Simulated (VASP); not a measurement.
# Vacuum and the quasiparticle gap of a sheet of ZrSe2, part 5 of 5

Wanted: the quasiparticle gap of a sheet of ZrSe2, and how far the repeats disturb it.

VASP 6.6.1, plane waves and PAW; the level of theory is named at each step.

So far, quasiparticle gap on the mesh (eV): step 5 (G0W0, box 12 Å, bands in the sums 376) 2.33; step 8 (G0W0, box 13.5 Å, bands in the sums 424, height 13.5) 2.36; step 11 (G0W0, box 15 Å, bands in the sums 472, height 15) 2.40.

**14. G0W0, box 19 Å, bands in the sums 600, height 19**

This step: G0W0 on PBE; plane waves and PAW (Zr_sv_GW, Se_GW) (VASP 6.6.1).

Contents of INCAR:

```
SYSTEM = ZrSe2
PREC = Accurate
ENCUT = 370
ISMEAR = 0
SIGMA = 0.01
LREAL = .FALSE.
GGA = PE
NBANDS = 600
LASPH = .TRUE.
ALGO = EVGW0
NELMGW = 1
ENCUTGW = 90
NOMEGA = 48
PRECFOCK = Fast
NBANDSGW = 24
LWAVE = .FALSE.
LCHARG = .FALSE.
```

Contents of POSCAR:

```
ZrSe2
1.0
    4.3153998800      0.0000000000      0.0000000000
   -2.1576999400      3.7372459236      0.0000000000
    0.0000000000      0.0000000000     19.0000000000
Zr Se
1 2
Direct
    0.0000000000      0.0000000000      0.5000000000
    0.3333333333      0.6666666667      0.5688916989
    0.6666666667      0.3333333333      0.4311083011
```

Contents of KPOINTS:

```
Automatic mesh
0
Gamma
9 9 1
0 0 0
```

The projector-augmented-wave data sets are Zr_sv_GW and Se_GW (PBE family, release 64).

Command:

```
mpirun -np 8 vasp_std
```

Log:

```text
[banner, memory and clock lines left out]
running    8 mpi-ranks, on    1 nodes
[...]
[... a notice as in an earlier step ...]

 [... a notice as in an earlier step ...]

 LDA part: xc-table for (Slater+PW92), standard interpolation
 found WAVECAR, reading the header
 POSCAR, INCAR and KPOINTS ok, starting setup
[...]
reading WAVECAR
 the WAVECAR file was read successfully
 initial charge from wavefunction
 available memory per node:     60.64 GB, setting MAXMEM to     62097

 The Fermi energy was updated, please check that it is located mid-gap
 values below the HOMO (VB) or above the LUMO (CB) will cause erroneous energies
 E-fermi :  -2.9155

 calculate exact exchange contribution
 the WAVEDER file was read successfully
 [... a notice as in an earlier step ...]

energies w=
    0.000    0.000    0.733    0.000    1.462    0.000    2.187    0.000
    2.903    0.000    3.609    0.000    4.303    0.000    4.986    0.000
    5.656    0.000    6.313    0.000    6.960    0.000    7.595    0.000
[...]
total number of BLAS operations      56531.26 Gflops
NQ=   8    0.3333    0.1111    0.0000,
|.........|.........|.........|.........|.........|.........|.........|.........
[... 15 lines left out ...]
|.........|.........|.........|.........|.........|.........|.........|.........
 performed      34417000 updates of chi_q(r,r)
 total number of BLAS operations      97113.63 Gflops
 resolving degeneracies of screened two electron integrals

 calculate QP shifts <psi_nk| G(iteration)W_0 |psi_nk>: iteration 1
 entering main loop
```

The job ended after 14 min (8 MPI ranks of Intel Xeon 6975P-C (Granite Rapids), shared host; peak memory 9.4 GiB).

OUTCAR, selected parts (step 14):

```text
 QP shifts <psi_nk| G(iteration)W_0 |psi_nk>: iteration 1
 for sc-GW calculations column KS-energies equals QP-energies in previous step
 and V_xc(KS)=  KS-energies - (<T + V_ion + V_H > + <T+V_H+V_ion>^1  + <V_x>^1)
 k-point   1 :       0.0000    0.0000    0.0000
  band No.  KS-energies  QP-energies   sigma(KS)   V_xc(KS)     V^pw_x(r,r')   Z            occupation Imag(sigma)
    ...
      9      -6.2370      -7.0519     -12.1935     -11.0708     -14.3504       0.7258       2.0000       0.6323
     10      -3.7292      -4.4874     -11.7654     -10.7308     -13.0433       0.7328       2.0000       0.3196
     11      -3.7154      -4.4025     -13.0423     -12.1107     -14.1313       0.7376       2.0000       0.2474
     12      -3.7154      -4.4025     -13.0423     -12.1107     -14.1313       0.7376       2.0000       0.2474
     13      -2.4228      -1.6339     -12.2068     -13.3074      -7.9178       0.7168       0.0000      -0.3750
     14      -2.4228      -1.6339     -12.2068     -13.3074      -7.9178       0.7168       0.0000      -0.3750
     15      -1.5165      -0.7689     -11.3648     -12.4124      -6.7537       0.7136       0.0000      -0.4878
     16       1.0576       1.5319      -6.1677      -6.7561      -3.1326       0.8061       0.0000      -0.3563
    ...

[... 1 part as in an earlier step ...]

[... 2 further parts left out ...]
[key lines of the parts left out:]
E-fermi :  -2.9155
```

The gap is now 2.471 eV, +145 meV against the lowest cell. Of the change against the lowest cell, +0 meV is already in the starting gap. The sheet keeps a typed, unrelaxed lattice constant, and the Coulomb interaction between its repeats isn't cut. Spin-orbit coupling is left out. VASP warns that the automatic setting of its frequency mesh failed and advises more k points, so the value is in doubt.

**15. Ground state with more vacuum, box 24 Å, height 24**

This step: PBE; plane waves and PAW (Zr_sv_GW, Se_GW) (VASP 6.6.1).

The cell is made 24 Å high around the same sheet, and the chain is run again; the band count grows with the volume, so that the sums reach the same energy.

Contents of INCAR:

```
SYSTEM = ZrSe2
PREC = Accurate
ENCUT = 370
EDIFF = 1E-08
NELM = 100
ISMEAR = 0
SIGMA = 0.01
LREAL = .FALSE.
ALGO = Normal
GGA = PE
NBANDS = 18
LASPH = .TRUE.
LORBIT = 11
LWAVE = .TRUE.
LCHARG = .FALSE.
KPAR = 8
```

Contents of POSCAR:

```
ZrSe2
1.0
    4.3153998800      0.0000000000      0.0000000000
   -2.1576999400      3.7372459236      0.0000000000
    0.0000000000      0.0000000000     24.0000000000
Zr Se
1 2
Direct
    0.0000000000      0.0000000000      0.5000000000
    0.3333333333      0.6666666667      0.5545392616
    0.6666666667      0.3333333333      0.4454607384
```

KPOINTS is that of step 14.

Command:

```
mpirun -np 8 vasp_std
```

Log:

```text
[... set-up lines as in an earlier step ...]
 entering main loop
       N       E                     dE             d eps       ncg     rms          rms(c)
DAV:   1     0.199397116919E+03    0.19940E+03   -0.78507E+03   528   0.723E+02
DAV:   2    -0.256602543202E+00   -0.19965E+03   -0.19642E+03   726   0.225E+02
DAV:   3    -0.245110153405E+02   -0.24254E+02   -0.24228E+02   612   0.875E+01
DAV:   4    -0.249554399333E+02   -0.44442E+00   -0.44363E+00   704   0.173E+01
[...]
DAV:  25    -0.205227506804E+02   -0.55292E-07   -0.90913E-10   446   0.187E-04    0.183E-05
DAV:  26    -0.205227507103E+02   -0.29903E-07   -0.56995E-11   386   0.831E-05    0.461E-06
DAV:  27    -0.205227507143E+02   -0.39381E-08    0.88795E-11   310   0.403E-05
   1 F= -.20522751E+02 E0= -.20522751E+02  d E =-.399963E-33
 writing wavefunctions
```

It took 23 s on 8 MPI ranks; peak memory 3.2 GiB; 2.9 min of CPU time.

OUTCAR, selected parts (step 15):

```text
  Total       -5.8576740     -5.8576740     -0.0364330      0.0000000     -0.0000000      0.0000000
  in kB      -24.2466542    -24.2466542     -0.1508069      0.0000000     -0.0000000      0.0000000
  external PRESSURE =     -16.2147051 kB  Pullay stress =       0.0000000 kB

 POSITION                                       TOTAL-FORCE (eV/Angst)
 -----------------------------------------------------------------------------------
      0.00000      0.00000     12.00000        -0.000000      0.000000     -0.000000
     -0.00000      2.49150     13.30894         0.000000      0.000000      0.005619
      2.15770      1.24575     10.69106        -0.000000     -0.000000     -0.005619
 -----------------------------------------------------------------------------------
    total drift:                                0.000000     -0.000000      0.000000

  FREE ENERGIE OF THE ION-ELECTRON SYSTEM (eV)
  ---------------------------------------------------
  free  energy   TOTEN  =       -20.5227507143 eV

  energy  without entropy=      -20.5227507143  energy(sigma->0) =      -20.52275071

[... 1 part as in an earlier step ...]

[... 2 further parts left out ...]
[key lines of the parts left out:]
E-fermi :  -3.8597
```

**16. Empty bands, box 24 Å, height 24**

The empty bands are made again, for the run that follows.

Contents of INCAR:

```
SYSTEM = ZrSe2
PREC = Accurate
ENCUT = 370
ISMEAR = 0
SIGMA = 0.01
LREAL = .FALSE.
GGA = PE
NBANDS = 752
LASPH = .TRUE.
ALGO = Exact
NELM = 1
LWAVE = .TRUE.
LCHARG = .FALSE.
LOPTICS = .TRUE.
NEDOS = 1000
CSHIFT = 0.1
```

POSCAR is that of step 15.

KPOINTS is that of step 15.

Command:

```
mpirun -np 8 vasp_std
```

Log:

```text
[banner, memory and clock lines left out]
running    8 mpi-ranks, on    1 nodes
[...]
[... a notice as in an earlier step ...]

 LDA part: xc-table for (Slater+PW92), standard interpolation
 found WAVECAR, reading the header
  number of bands has changed, file:    18 present:   752
  trying to continue reading WAVECAR, but it might fail
 POSCAR, INCAR and KPOINTS ok, starting setup
[...]
reading WAVECAR
 random initialization beyond band           18
 the WAVECAR file was read successfully
 initial charge from wavefunction
 entering main loop
       N       E                     dE             d eps       ncg     rms          rms(c)
DIA:   1    -0.205227507207E+02   -0.20523E+02    0.00000E+00     0   0.000E+00
   1 F= -.20522751E+02 E0= -.20522751E+02  d E =-.117976E-36
 writing wavefunctions
 optical routines
 imaginary and real dielectric function
 recalculating local potential from charge density
 direction            1
 direction            2
 direction            3
```

Run time: 11 min. Hardware: 8 MPI ranks; peak memory 13 GiB; 85 min of CPU time.

Parts of OUTCAR (step 16):

```text
  Total       -5.8576774     -5.8576774     -0.0364671      0.0000000      0.0000000      0.0000000
  in kB      -24.2466683    -24.2466683     -0.1509480      0.0000000      0.0000000      0.0000000
  external PRESSURE =     -16.2147615 kB  Pullay stress =       0.0000000 kB

 POSITION                                       TOTAL-FORCE (eV/Angst)
 -----------------------------------------------------------------------------------
      0.00000      0.00000     12.00000         0.000000      0.000000      0.000000
     -0.00000      2.49150     13.30894        -0.000000      0.000000      0.005622
      2.15770      1.24575     10.69106         0.000000     -0.000000     -0.005622
 -----------------------------------------------------------------------------------
    total drift:                                0.000000     -0.000000      0.000000

  FREE ENERGIE OF THE ION-ELECTRON SYSTEM (eV)
  ---------------------------------------------------
  free  energy   TOTEN  =       -20.5227507207 eV

  energy  without entropy=      -20.5227507207  energy(sigma->0) =      -20.52275072

[... 1 part as in an earlier step ...]

[... 2 further parts left out ...]
[key lines of the parts left out:]
E-fermi :  -3.8549
```

WAVECAR now holds 752 bands for 24 electrons.

**17. G0W0, box 24 Å, bands in the sums 752, height 24**

This step: G0W0 on PBE; plane waves and PAW (Zr_sv_GW, Se_GW) (VASP 6.6.1).

Contents of INCAR:

```
SYSTEM = ZrSe2
PREC = Accurate
ENCUT = 370
ISMEAR = 0
SIGMA = 0.01
LREAL = .FALSE.
GGA = PE
NBANDS = 752
LASPH = .TRUE.
ALGO = EVGW0
NELMGW = 1
ENCUTGW = 90
NOMEGA = 48
PRECFOCK = Fast
NBANDSGW = 24
LWAVE = .FALSE.
LCHARG = .FALSE.
```

POSCAR is that of step 16.

KPOINTS is that of step 16.

Command:

```
mpirun -np 8 vasp_std
```

Log:

```text
[banner, memory and clock lines left out]
running    8 mpi-ranks, on    1 nodes
[...]
[... a notice as in an earlier step ...]

 [... a notice as in an earlier step ...]

 LDA part: xc-table for (Slater+PW92), standard interpolation
 found WAVECAR, reading the header
 POSCAR, INCAR and KPOINTS ok, starting setup
[...]
reading WAVECAR
 the WAVECAR file was read successfully
 initial charge from wavefunction
 available memory per node:     64.08 GB, setting MAXMEM to     65616

 The Fermi energy was updated, please check that it is located mid-gap
 values below the HOMO (VB) or above the LUMO (CB) will cause erroneous energies
 E-fermi :  -3.4501

 calculate exact exchange contribution
 the WAVEDER file was read successfully
 [... a notice as in an earlier step ...]

energies w=
    0.000    0.000    0.733    0.000    1.463    0.000    2.187    0.000
    2.904    0.000    3.610    0.000    4.305    0.000    4.988    0.000
    5.658    0.000    6.316    0.000    6.962    0.000    7.598    0.000
[...]
total number of BLAS operations     113495.47 Gflops
NQ=   8    0.3333    0.1111    0.0000,
|.........|.........|.........|.........|.........|.........|.........|.........
[... 3 lines left out ...]
|.........|.........|.........|.........|.........|.........|.........|.........
 performed      32867000 updates of chi_q(r,r)
 total number of BLAS operations     149201.75 Gflops
NQ=  10    0.2222    0.2222    0.0000,
|.........|.........|.........|.........|.........|.........|.........|.........
 performed      36579000 updates of chi_q(r,r)
 total number of BLAS operations     165863.97 Gflops
NQ=  11    0.3333    0.2222    0.0000,
|.........|.........|.........|.........|.........|.........|.........|.........
 performed      40941000 updates of chi_q(r,r)
 total number of BLAS operations     185233.61 Gflops
NQ=  12    0.3333    0.3333    0.0000,
|.........|.........|.........|.........|.........|.........|.........|.........
 performed      43209000 updates of chi_q(r,r)
 total number of BLAS operations     195118.98 Gflops
 resolving degeneracies of screened two electron integrals

 calculate QP shifts <psi_nk| G(iteration)W_0 |psi_nk>: iteration 1
 entering main loop
```

Run time: 22 min. Hardware: 8 MPI ranks; peak memory 14 GiB; 2.9 h of CPU time.

OUTCAR, selected parts (step 17):

```text
 QP shifts <psi_nk| G(iteration)W_0 |psi_nk>: iteration 1
 for sc-GW calculations column KS-energies equals QP-energies in previous step
 and V_xc(KS)=  KS-energies - (<T + V_ion + V_H > + <T+V_H+V_ion>^1  + <V_x>^1)
 k-point   1 :       0.0000    0.0000    0.0000
  band No.  KS-energies  QP-energies   sigma(KS)   V_xc(KS)     V^pw_x(r,r')   Z            occupation Imag(sigma)
    ...
      9      -6.7716      -7.6216     -12.2387     -11.0708     -14.3481       0.7277       2.0000       0.6283
     10      -4.2638      -5.0568     -11.8100     -10.7308     -13.0418       0.7348       2.0000       0.3156
     11      -4.2500      -4.9733     -13.0890     -12.1107     -14.1427       0.7393       2.0000       0.2451
     12      -4.2500      -4.9733     -13.0890     -12.1107     -14.1427       0.7393       2.0000       0.2451
     13      -2.9575      -2.1344     -12.1641     -13.3074      -7.9067       0.7199       0.0000      -0.3721
     14      -2.9575      -2.1344     -12.1641     -13.3074      -7.9067       0.7199       0.0000      -0.3721
     15      -2.0511      -1.2713     -11.3232     -12.4123      -6.7501       0.7160       0.0000      -0.4842
     16       0.5241       1.0341      -6.1456      -6.7760      -3.1452       0.8089       0.0000      -0.3527
    ...

[... 1 part as in an earlier step ...]

[... 2 further parts left out ...]
[key lines of the parts left out:]
E-fermi :  -3.4501
```

The gap is now 2.540 eV, +214 meV against the lowest cell. Of the change against the lowest cell, +0 meV is already in the starting gap. The sheet keeps a typed, unrelaxed lattice constant, and the Coulomb interaction between its repeats isn't cut. Spin-orbit coupling is left out. VASP warns that the automatic setting of its frequency mesh failed and advises more k points, so the value is in doubt.

**18. Summary**

This step: GW series: G0W0 on PBE; plane waves and PAW (VASP 6.6.1).

This step runs nothing: it gathers the runs above.

Gaps by cell height:

| cell height (Å) | bands | Kohn-Sham gap at PBE (eV) | quasiparticle gap (eV) | direct quasiparticle gap (eV) | cost (core minutes) |
| --- | --- | --- | --- | --- | --- |
| 12 | 376 | 0.9849 | 2.326 | 2.557 | 61.88 |
| 13.5 | 424 | 0.9853 | 2.365 | 2.595 | 78.81 |
| 15 | 472 | 0.9853 | 2.399 | 2.629 | 103.8 |
| 19 | 600 | 0.9854 | 2.471 | 2.701 | 154.8 |
| 24 | 752 | 0.9853 | 2.54 | 2.768 | 258.6 |

**19. Results**

```json
{
 "G0W0 on PBE, 376 bands, ENCUTGW 90 eV, NOMEGA 48, mesh 9×9×1": "0.985 → 2.326 eV"
}
```

In words: G0W0 gives a quasiparticle gap of 2.326 eV on the mesh in the lowest cell, 1.34 eV over the PBE gap on the same mesh. On mesh and path the starting valence top lies at (0.121, 0.121) and the conduction bottom at Γ, so the starting gap is indirect. At the starting level the gap on the GW mesh lies within 20 meV of that on the path. From a height of 12 to 24 Å the starting gap changes by +0 meV and the G0W0 gap by +214 meV: the repeated sheets screen one another through the long-range Coulomb interaction, which isn't cut here. A line against one over the height, fitted to all points, misses them by up to 7 meV and gives 2.75 eV at infinite height. Fitted without the tallest cell, the line predicts 2.520 eV for it, against 2.540 eV computed. The in-plane mesh is fixed, and for a sheet its error grows with the height, so the extrapolated value isn't the converged gap of the free sheet. Bands, response cutoff and mesh weren't tested for convergence. Spin-orbit coupling is left out; with Zr and Se in the cell it can split or shift band edges, by an amount that depends on which atoms form them and isn't tested here. The in-plane lattice constant was typed and not relaxed; the sheet is stretched, by 5.8 N/m, and the gaps belong to that strained sheet. VASP warned that the automatic setting of its frequency mesh failed, and advised more k points, in all GW runs. Those values are in doubt. Not tabulated here, as repeats of values shown or as unfit to read for their mesh, reference level or band range: pressures of a box with vacuum or a charge (ground state, ground state with more vacuum, relaxation); gaps (empty bands, relaxation); eps2 curves (empty bands); eps1 curves and static values (empty bands).

**Correction: the frequency grid was too coarse**

The log of the run of step 17 holds a warning that should have been acted on:

```text
 -----------------------------------------------------------------------------
|                                                                             |
|           W    W    AA    RRRRR   N    N  II  N    N   GGGG   !!!           |
|           W    W   A  A   R    R  NN   N  II  NN   N  G    G  !!!           |
|           W    W  A    A  R    R  N N  N  II  N N  N  G       !!!           |
|           W WW W  AAAAAA  RRRRR   N  N N  II  N  N N  G  GGG   !            |
|           WW  WW  A    A  R   R   N   NN  II  N   NN  G    G                |
|           W    W  A    A  R    R  N    N  II  N    N   GGGG   !!!           |
|                                                                             |
|     Automatic setting of frequency mesh for GW failed. Frequency mesh       |
|     properly not suitable for determining QP energies. Consider             |
|     increasing number of kpoints.                                           |
|                                                                             |
 -----------------------------------------------------------------------------
```

The input set NOMEGA = 48 and nothing else about the grid, which reaches 156 eV with a spacing of 0.61 eV near 10 eV. Its first step, 0.73 eV, is too large beside a starting gap of 0.99 eV. The warning suggests more k points, but the grid itself can be refined on the same mesh. A coarse grid also brings a wide broadening, because the default CSHIFT goes as OMEGAMAX/NOMEGA, and that shifts the quasiparticle levels.

The rerun takes more frequencies, sets the end of the grid's dense part (OMEGAMAX), and fixes CSHIFT so that grid and broadening can be tested one at a time. After a fresh ground state and empty bands, the GW step runs with these changes:

```diff
-NOMEGA = 48
+NOMEGA = 384
+MAXMEM = 1400
+OMEGAMAX = 30
+CSHIFT = 0.2
```

MAXMEM only caps each rank's memory. Started by `mpirun -np 16 vasp_std`, it gives these band edges in OUTCAR:

```text
 k-point   6 :       0.1111    0.1111    0.0000
  band No.  KS-energies  QP-energies   sigma(KS)   V_xc(KS)     V^pw_x(r,r')   Z            occupation Imag(sigma)
    ...
     12      -3.9428      -4.5133     -12.3213     -11.4985     -13.6321       0.6934       2.0000       0.0485
    ...
 k-point   1 :       0.0000    0.0000    0.0000
  band No.  KS-energies  QP-energies   sigma(KS)   V_xc(KS)     V^pw_x(r,r')   Z            occupation Imag(sigma)
    ...
     13      -2.9575      -2.3328     -12.3901     -13.3075      -7.9067       0.6810       0.0000      -0.0869
```

The series that tests it:

| run | NOMEGA | OMEGAMAX (eV) | CSHIFT (eV) | spacing near 10 eV (eV) | grid warning | gap (eV) | wall time |
| --- | --- | --- | --- | --- | --- | --- | --- |
| first run | 48 | default | default | 0.61 | yes | 2.540 | 22 min |
| the same again | 48 | default | default | 0.61 | yes | 2.540 | 14 min |
| test | 192 | 30 | 0.4 | 0.29 | no | 2.232 | 21 min |
| test | 192 | 30 | 0.2 | 0.29 | no | 2.173 | 22 min |
| rerun | 384 | 30 | 0.2 | 0.14 | no | 2.180 | 42 min |
| test | 384 | 30 | 0.1 | 0.14 | no | 2.167 | 33 min |

Doubling the grid from 192 to 384 points moves the gap by 7 meV, and the warning is gone. Halving the broadening from 0.4 to 0.2 eV moves it by 58 meV, and halving it again by 13 meV. The rerun is thus converged in the frequency integration to about 0.04 eV. Differences are taken before rounding. The first run was on 8 MPI ranks of Intel Xeon 6975P-C (Granite Rapids), shared host. The new runs used another build of VASP 6.6.1, on 16 MPI ranks of AMD EPYC (Zen 4) in a virtual machine, shared host.

Each of these GW runs was repeated in this way:

| run | first gap (eV) | rerun (eV) | change (eV) | direct gap (eV) | NOMEGA | last doubling (eV) | wall time, on various hosts |
| --- | --- | --- | --- | --- | --- | --- | --- |
| G0W0 on PBE, 376 bands, third cell vector 12.000 Å | 2.326 | 2.039 | -0.287 | 2.557 → 2.264 | 48 → 384 | +0.007 | 6 min (8 ranks) → 12 min (8 ranks) |
| G0W0 on PBE, 424 bands, third cell vector 13.500 Å | 2.365 | 2.062 | -0.303 | 2.595 → 2.288 | 48 → 384 | +0.006 | 7.9 min (8 ranks) → 19 min (8 ranks) |
| G0W0 on PBE, 472 bands, third cell vector 15.000 Å | 2.399 | 2.082 | -0.316 | 2.629 → 2.309 | 48 → 384 | +0.006 | 9.8 min (8 ranks) → 15 min (8 ranks) |
| G0W0 on PBE, 600 bands, third cell vector 19.000 Å (step 14) | 2.471 | 2.129 | -0.342 | 2.701 → 2.356 | 48 → 384 | +0.007 | 14 min (8 ranks) → 19 min (30 ranks) |
| G0W0 on PBE, 752 bands, third cell vector 24.000 Å (step 17) | 2.540 | 2.180 | -0.359 | 2.768 → 2.407 | 48 → 384 | +0.007 | 22 min (8 ranks) → 42 min (16 ranks) |

The coarse grids put every gap too high, by 0.29 to 0.36 eV. The reruns' values replace them. The error isn't the same in every run: differences between these gaps change by up to 0.07 eV, so comparisons between the runs should be read from the reruns too. Any other number above that rests on the quasiparticle levels is still that of the coarse grid. The reruns keep the bands, response cutoff and k mesh of the first, so they say nothing about convergence in those.

[Lines on the potential files, build, host, timing and source positions are cut from VASP's logs without a mark.]

[Logs are printed without paths, hosts, clocks, repeated set-up lines and the standing remarks that a program may print on its own settings, such as how far it seeks lower states.]

[Hosts, paths, dates, database ids (printed as entryN), source tags and the programs' standing remarks are cut or masked in the printed files.]

[Pressures printed for these runs are not shown converged in the cutoff: they can be off by several GPa and have the wrong sign.]

[In band tables of VASP the shares of atoms and orbitals are scaled to a sum of 1 inside the atoms' spheres.]
